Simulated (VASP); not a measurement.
# Ba4Ti4SO11 (a cell with a defect) in VASP: electric field gradients with PBE

Aim: the electric field gradients of Ba4Ti4SO11 (a cell with a defect) with PBE.

Everything below comes from runs of VASP 6.6.1. Logs are shortened: lines on timing, memory, paths and dates and some standing lists are left out, and cuts for length are marked.

**1. The cell of the first run**

The cell holds a defect, 20 atoms: a = 6.939 Å, b = 6.939 Å, c = 6.939 Å, α = 109.47°, β = 109.47°, γ = 109.47°.

**2. Electric field gradients, PBE**

Contents of INCAR:

```
SYSTEM = Ba4Ti4SO11
ALGO = Normal
EDIFF = 1E-8
ENCUT = 1000
GGA = PE
GGA_COMPAT = .False.
ISIF = 2
ISMEAR = -1
LASPH = .True.
LCHARG = .False.
LEFG = .True.
LREAL = Auto
LWAVE = .False.
NBANDS = 96
NELM = 120
PREC = Accurate
SIGMA = 0.01
```

Contents of KPOINTS:

```
k-points
0
Gamma
  3 3 3
  0 0 0
```

Contents of POSCAR:

```
Ba4Ti4SO11
1.0
   -4.0060000000      4.0060000000      4.0060000000
    4.0060000000     -4.0060000000      4.0060000000
    4.0060000000      4.0060000000     -4.0060000000
Ba Ti S O
4 4 1 11
Direct
    0.5000000000      0.5000000000      0.5000000000
    0.0000000000      0.0000000000      0.5000000000
    0.0000000000      0.5000000000      0.0000000000
    0.5000000000      0.0000000000      0.0000000000
    0.0000000000      0.0000000000      0.0000000000
    0.5000000000      0.5000000000      0.0000000000
    0.5000000000      0.0000000000      0.5000000000
    0.0000000000      0.5000000000      0.5000000000
    0.0000000000      0.2500000000      0.2500000000
    0.5000000000      0.7500000000      0.2500000000
    0.5000000000      0.2500000000      0.7500000000
    0.0000000000      0.7500000000      0.7500000000
    0.2500000000      0.0000000000      0.2500000000
    0.7500000000      0.5000000000      0.2500000000
    0.7500000000      0.0000000000      0.7500000000
    0.2500000000      0.5000000000      0.7500000000
    0.2500000000      0.2500000000      0.0000000000
    0.7500000000      0.7500000000      0.0000000000
    0.7500000000      0.2500000000      0.5000000000
    0.2500000000      0.7500000000      0.5000000000
```

Potentials or basis: VASP PAW PBE potentials, release 64 (Ba_sv, Ti_sv, S, O_h).

Command:

```console
> cat potpaw_PBE.64/Ba_sv/POTCAR potpaw_PBE.64/Ti_sv/POTCAR potpaw_PBE.64/S/POTCAR potpaw_PBE.64/O_h/POTCAR > POTCAR
> mpirun -np 1 vasp_std > vasp.out
```

OUTCAR:

```text
SYSTEM = Ba4Ti4SO11
   EDIFF = 1E-8
   ENCUT = 1000
   GGA = PE
   ISIF = 2
   ISMEAR = -1
   LASPH = .True.
   LREAL = Auto
   NELM = 120
   PREC = Accurate

 ion  position               nearest neighbor table
   1  0.500  0.500  0.500-  10 2.83  11 2.83  12 2.83  14 2.83  15 2.83  16 2.83  18 2.83  19 2.83
                            20 2.83  17 2.83  13 2.83   9 2.83   5 3.47   6 3.47   6 3.47   7 3.47
   2  0.000  0.000  0.500-   9 2.83  11 2.83  12 2.83  13 2.83  15 2.83  16 2.83  17 2.83  19 2.83
                            20 2.83  18 2.83  14 2.83  10 2.83   5 3.47   5 3.47   6 3.47   8 3.47
   3  0.000  0.500  0.000-   9 2.83  10 2.83  12 2.83  13 2.83  14 2.83  16 2.83  17 2.83  18 2.83
                            20 2.83  19 2.83  15 2.83  11 2.83   5 3.47   8 3.47   6 3.47   5 3.47
   4  0.500  0.000  0.000-   9 2.83  10 2.83  11 2.83  13 2.83  14 2.83  15 2.83  17 2.83  18 2.83
                            19 2.83  20 2.83  16 2.83  12 2.83   5 3.47   7 3.47   6 3.47   6 3.47
   5  0.000  0.000  0.000-   9 2.00  12 2.00  13 2.00  15 2.00  17 2.00  18 2.00   3 3.47   4 3.47
                             1 3.47   2 3.47   2 3.47   3 3.47   4 3.47   1 3.47
   6  0.500  0.500  0.000-  10 2.00  11 2.00  14 2.00  16 2.00  17 2.00  18 2.00   3 3.47   4 3.47
                             1 3.47   2 3.47   1 3.47   4 3.47   3 3.47   2 3.47
   7  0.500  0.000  0.500-  10 2.00  11 2.00  13 2.00  15 2.00  19 2.00  20 2.00   3 3.47   4 3.47
                             1 3.47   2 3.47   4 3.47   1 3.47   2 3.47   3 3.47
   8  0.000  0.500  0.500-   9 2.00  12 2.00  14 2.00  16 2.00  19 2.00  20 2.00   3 3.47   4 3.47
                             1 3.47   2 3.47   3 3.47   2 3.47   1 3.47   4 3.47
   9  0.000  0.250  0.250-   5 2.00   8 2.00   3 2.83   1 2.83   2 2.83   4 2.83
  10  0.500  0.750  0.250-   6 2.00   7 2.00   4 2.83   1 2.83   2 2.83   3 2.83
  11  0.500  0.250  0.750-   6 2.00   7 2.00   4 2.83   1 2.83   3 2.83   2 2.83
  12  0.000  0.750  0.750-   5 2.00   8 2.00   4 2.83   2 2.83   3 2.83   1 2.83
  13  0.250  0.000  0.250-   5 2.00   7 2.00   4 2.83   1 2.83   2 2.83   3 2.83
  14  0.750  0.500  0.250-   6 2.00   8 2.00   3 2.83   1 2.83   2 2.83   4 2.83
  15  0.750  0.000  0.750-   5 2.00   7 2.00   4 2.83   2 2.83   3 2.83   1 2.83
  16  0.250  0.500  0.750-   6 2.00   8 2.00   4 2.83   1 2.83   3 2.83   2 2.83
  17  0.250  0.250  0.000-   5 2.00   6 2.00   4 2.83   1 2.83   3 2.83   2 2.83
  18  0.750  0.750  0.000-   5 2.00   6 2.00   4 2.83   2 2.83   3 2.83   1 2.83
  19  0.750  0.250  0.500-   7 2.00   8 2.00   3 2.83   1 2.83   2 2.83   4 2.83
  20  0.250  0.750  0.500-   7 2.00   8 2.00   4 2.83   1 2.83   2 2.83   3 2.83

  LATTYP: Found a body centered cubic cell.
 ALAT       =     8.0120000000

  Lattice vectors:

 A1 = (  -4.0060000000,   4.0060000000,   4.0060000000)
 A2 = (   4.0060000000,  -4.0060000000,   4.0060000000)
 A3 = (   4.0060000000,   4.0060000000,  -4.0060000000)

Analysis of symmetry for initial positions (statically):
=====================================================================
 Subroutine PRICEL returns:
 Original cell was already a primitive cell.

 Routine SETGRP: Setting up the symmetry group for a
 body centered cubic supercell.

 Subroutine GETGRP returns: Found 16 space group operations
 (whereof  8 operations were pure point group operations)
 out of a pool of 48 trial point group operations.

The static configuration has the point symmetry C_4v.
 The point group associated with its full space group is D_4h.

Analysis of symmetry for dynamics (positions and initial velocities):
=====================================================================
 Subroutine PRICEL returns:
 Original cell was already a primitive cell.

 Routine SETGRP: Setting up the symmetry group for a
 body centered cubic supercell.

 Subroutine GETGRP returns: Found 16 space group operations
 (whereof  8 operations were pure point group operations)
 out of a pool of 48 trial point group operations.

The dynamic configuration has the point symmetry C_4v.
 The point group associated with its full space group is D_4h.

 Subroutine INISYM returns: Found 16 space group operations
 (whereof  8 operations are pure point group operations),
 and found     1 'primitive' translations

----------------------------------------------------------------------------------------

                                     Primitive cell

  volume of cell :     257.1537
[... 120 lines left out ...]
   EFERMI =   0.00;   METHOD = LEGACY
   ISMEAR =    -1;   SIGMA  =   0.01  broadening in eV -4-tet -1-fermi 0-gaus
   EFERMI_NEDOS =   21; number of points for ismear=-14 and -15
   IALGO  =     38    algorithm
   IMIX   =      4    mixing-type and parameters
     AMIX     =   0.40;   BMIX     =  1.00
     AMIX_MAG =   1.60;   BMIX_MAG =  1.00
  volume/ion in A,a.u.               =      12.86        86.77
  Fermi-wavevector in a.u.,A,eV,Ry     =   1.397603  2.641087 26.576187  1.953295
  Thomas-Fermi vector in A             =   2.520843
   LORBIT       =      0    0 simple, 1 ext, 2 COOP (PROOUT), +10 PAW based schemes
   GGA     = PE    functional components
   LHFCALC =     F    Hartree Fock is set to
   AEXX    =    0.0000 exact exchange contribution
   IVDW    =     0    specifies the selected vdW correction
   LEPSILON=     F    determine dielectric tensor
   LRPA    =     F    only Hartree local field effects (RPA)
 non-spin polarized calculation
  energy-cutoff  :     1000.00
  volume of cell :      257.15
 maximum number of plane-waves:     18533
   NGX = 35   NGY = 35   NGZ = 35

 number of electron     159.9999983 magnetization

 Free energy of the ion-electron system (eV)
  ---------------------------------------------------
  ext. energy  EPLUGINS =         0.00000000
  ---------------------------------------------------
  free energy    TOTEN  =      -152.48997628 eV

  energy without entropy =     -152.48997628  energy(sigma->0) =     -152.48997628

 E-fermi :   5.1914     XC(G=0): -11.3687

 val. band max:        4.7936965489   @ k =   0.0000   0.0000   0.0000
 cond. band min:       6.1192870387   @ k =   0.0000   0.0000   0.0000
 fundamental gap:      1.3255904898
 Fermi energy:         5.1913758845

 k-point     1 :       0.0000    0.0000    0.0000
  band No.  band energies     occupation
      1     -52.0037      2.00000
      2     -52.0027      2.00000
      3     -51.6723      2.00000
      4     -51.6703      2.00000
      5     -28.2597      2.00000
      6     -28.2427      2.00000
[... 559 lines left out ...]
     91       8.7025      0.00000
     92       8.8455      0.00000
 [bands above 92 left out]

------------------------ aborting loop because EDIFF is reached ----------------------------------------

  FORCE on cell =-STRESS in cart. coord.  units (eV):
  Direction    XX          YY          ZZ          XY          YZ          ZX
  --------------------------------------------------------------------------------------
  -------------------------------------------------------------------------------------
  Total       39.6657089     14.1256040     14.1256040      0.0000000      0.0000000      0.0000000
  in kB      247.1342721     88.0085330     88.0085330      0.0000000      0.0000000      0.0000000
  external PRESSURE =     141.0504461 kB  Pullay stress =       0.0000000 kB

 VOLUME and BASIS-vectors are now :
 -----------------------------------------------------------------------------
  energy-cutoff  :     1000.00
  volume of cell :      257.15
      direct lattice vectors                 reciprocal lattice vectors
    -4.006000000  4.006000000  4.006000000     0.000000000  0.124812781  0.124812781
     4.006000000 -4.006000000  4.006000000     0.124812781  0.000000000  0.124812781
     4.006000000  4.006000000 -4.006000000     0.124812781  0.124812781  0.000000000

 POSITION                                       TOTAL-FORCE (eV/Angst)
 -----------------------------------------------------------------------------------
      2.00300      2.00300      2.00300        -0.000000      1.098810      1.098810
      2.00300      2.00300     -2.00300        -0.000000      1.098810     -1.098810
      2.00300     -2.00300      2.00300        -0.000000     -1.098810      1.098810
     -2.00300      2.00300      2.00300        -0.000000     -1.098810     -1.098810
      0.00000      0.00000      0.00000        -7.753757      0.000000      0.000000
      0.00000      0.00000      4.00600        -0.000000      0.000000      0.000000
[... 12 lines left out ...]
      0.00000      4.00600      2.00300         0.063636      0.000000     -0.270676
      4.00600      0.00000      2.00300         0.063636      0.000000      0.270676
 -----------------------------------------------------------------------------------
    total drift:                                0.000000      0.000000      0.000000

  FREE ENERGIE OF THE ION-ELECTRON SYSTEM (eV)
  ---------------------------------------------------
  free  energy   TOTEN  =      -152.4899762845 eV

  energy  without entropy=     -152.4899762845  energy(sigma->0) =     -152.48997628

 Electric field gradients (V/A^2)
---------------------------------------------------------------------
 ion       V_xx      V_yy      V_zz      V_xy      V_xz      V_yz
---------------------------------------------------------------------
   1       3.217    -1.608    -1.608    -0.000    -0.000   -12.636
   2       3.217    -1.608    -1.608    -0.000    -0.000    12.636
   3       3.217    -1.608    -1.608    -0.000    -0.000    12.636
   4       3.217    -1.608    -1.608    -0.000    -0.000   -12.636
   5     -46.103    23.051    23.051     0.001     0.001     0.001
   6      -0.835     0.418     0.418     0.001     0.001     0.001
[... 12 lines left out ...]
  19     -10.465   -13.780    24.245     0.005    -5.213     0.005
  20     -10.465   -13.780    24.245     0.005     5.223     0.005
---------------------------------------------------------------------

 Electric field gradients after diagonalization (V/A^2)
 (convention: |V_zz| > |V_xx| > |V_yy|)
----------------------------------------------------------------------
 ion       V_xx      V_yy      V_zz     asymmetry (V_yy - V_xx)/ V_zz
----------------------------------------------------------------------
   1      11.028     3.217   -14.245       0.548
   2      11.027     3.217   -14.244       0.548
   3      11.027     3.217   -14.244       0.548
   4      11.028     3.217   -14.245       0.548
   5      23.052    23.051   -46.103       0.000
   6       0.418     0.417    -0.835       0.001
[... 12 lines left out ...]
  19     -13.780   -11.231    25.011       0.102
  20     -13.780   -11.234    25.014       0.102
----------------------------------------------------------------------

           NMR quadrupolar parameters

 Cq : quadrupolar parameter    Cq=e*Q*V_zz/h
 eta: asymmetry parameters     (V_yy - V_xx)/ V_zz
 Q  : nuclear electric quadrupole moment in mb (millibarn)
----------------------------------------------------------------------
 ion       Cq(MHz)       eta       Q (mb)
----------------------------------------------------------------------
   1      -0.034       0.548       1.000
   2      -0.034       0.548       1.000
   3      -0.034       0.548       1.000
   4      -0.034       0.548       1.000
   5      -0.111       0.000       1.000
   6      -0.002       0.001       1.000
[... 12 lines left out ...]
  19       0.060       0.102       1.000
  20       0.060       0.102       1.000
----------------------------------------------------------------------
```

Run time: 19 min. Hardware: 1 thread of AMD EPYC 7R13 (Zen 3), shared host; peak memory 0.89 GiB.

What came out:

```
Free energy                             : -152.4900 eV
Pressure                                : 14.1 GPa
Largest force                           : 7.754 eV/Å
Band gap on the k mesh                  : 1.33 eV
Largest electric field gradient by atom : Ba -14.2; Ti -46.1, -0.8 (equal values listed once); S -51.8; O +26.0, +14.2, +25.0 (equal values listed once) V/Å²
```

Forces on the atoms (eV/Å):
```
Ba   0.000  1.099  1.099
Ba   0.000  1.099 -1.099
Ba   0.000 -1.099  1.099
Ba   0.000 -1.099 -1.099
Ti  -7.754  0.000  0.000
Ti   0.000  0.000  0.000
Ti   0.000  0.000  0.000
Ti   7.754  0.000  0.000
S    0.000  0.000  0.000
O    0.000  0.000  0.000
O    0.000  0.000  0.000
O    0.000  0.000  0.000
O   -0.064  0.271  0.000
O    0.064 -0.271  0.000
O   -0.064 -0.271  0.000
O    0.064  0.271  0.000
O   -0.064  0.000  0.271
O   -0.064  0.000 -0.271
O    0.064  0.000 -0.271
O    0.064  0.000  0.271
```

Electric field gradients, principal values (V/Å²):
| atom | least | middle | greatest (by size) |
| --- | --- | --- | --- |
| 1 Ba | 3.217 | 11.028 | -14.245 |
| 2 Ba | 3.217 | 11.027 | -14.244 |
| 3 Ba | 3.217 | 11.027 | -14.244 |
| 4 Ba | 3.217 | 11.028 | -14.245 |
| 5 Ti | 23.051 | 23.052 | -46.103 |
| 6 Ti | 0.417 | 0.418 | -0.835 |
| 7 Ti | 0.417 | 0.418 | -0.835 |
| 8 Ti | 23.051 | 23.052 | -46.103 |
| 9 S | 25.921 | 25.921 | -51.842 |
| 10 O | -10.099 | -15.912 | 26.011 |
| 11 O | -10.099 | -15.912 | 26.011 |
| 12 O | -7.118 | -7.128 | 14.247 |
| 13 O | -11.231 | -13.780 | 25.011 |
| 14 O | -11.231 | -13.780 | 25.011 |
| 15 O | -11.234 | -13.780 | 25.014 |
| 16 O | -11.234 | -13.780 | 25.014 |
| 17 O | -11.231 | -13.780 | 25.011 |
| 18 O | -11.234 | -13.780 | 25.014 |
| 19 O | -11.231 | -13.780 | 25.011 |
| 20 O | -11.234 | -13.780 | 25.014 |

Caveat: without QUAD_EFG the Cq values of the log hold for a quadrupole moment of 1 mb, not for the nuclei; spin-orbit coupling is left out, which moves the levels of the heavy elements.

Follow-up:

A setting needs another look in the VASP run above. LREAL = Auto evaluates the projectors on a real-space grid. That approximation is meant to save time in large cells, and LREAL = .FALSE. avoids its error.

So the calculation was run again with this line in the INCAR, and nothing else changed:

```
LREAL = .FALSE.
```

|  | first run | second run |
| --- | --- | --- |
| energy per atom, σ → 0 (eV) | -7.6245 | -7.6217 |
| pressure (GPa) | 14.11 | 15.25 |
| gap on the k mesh (eV) | 1.33 | 1.33 |
| largest force on an atom (eV/Å) | 7.754 | 7.746 |

With the change the pressure rises by 1.14 GPa and the energy per atom rises by 0.0028 eV. As far as this setting goes, the second run's values are the better ones. The other settings and the input cell are as before, and weren't tested.

Both runs used VASP 6.6.1, the later one in a build with local bug fixes that don't change this comparison. The second took 13 min on one core of an Intel Xeon 6975P-C, on a shared host.
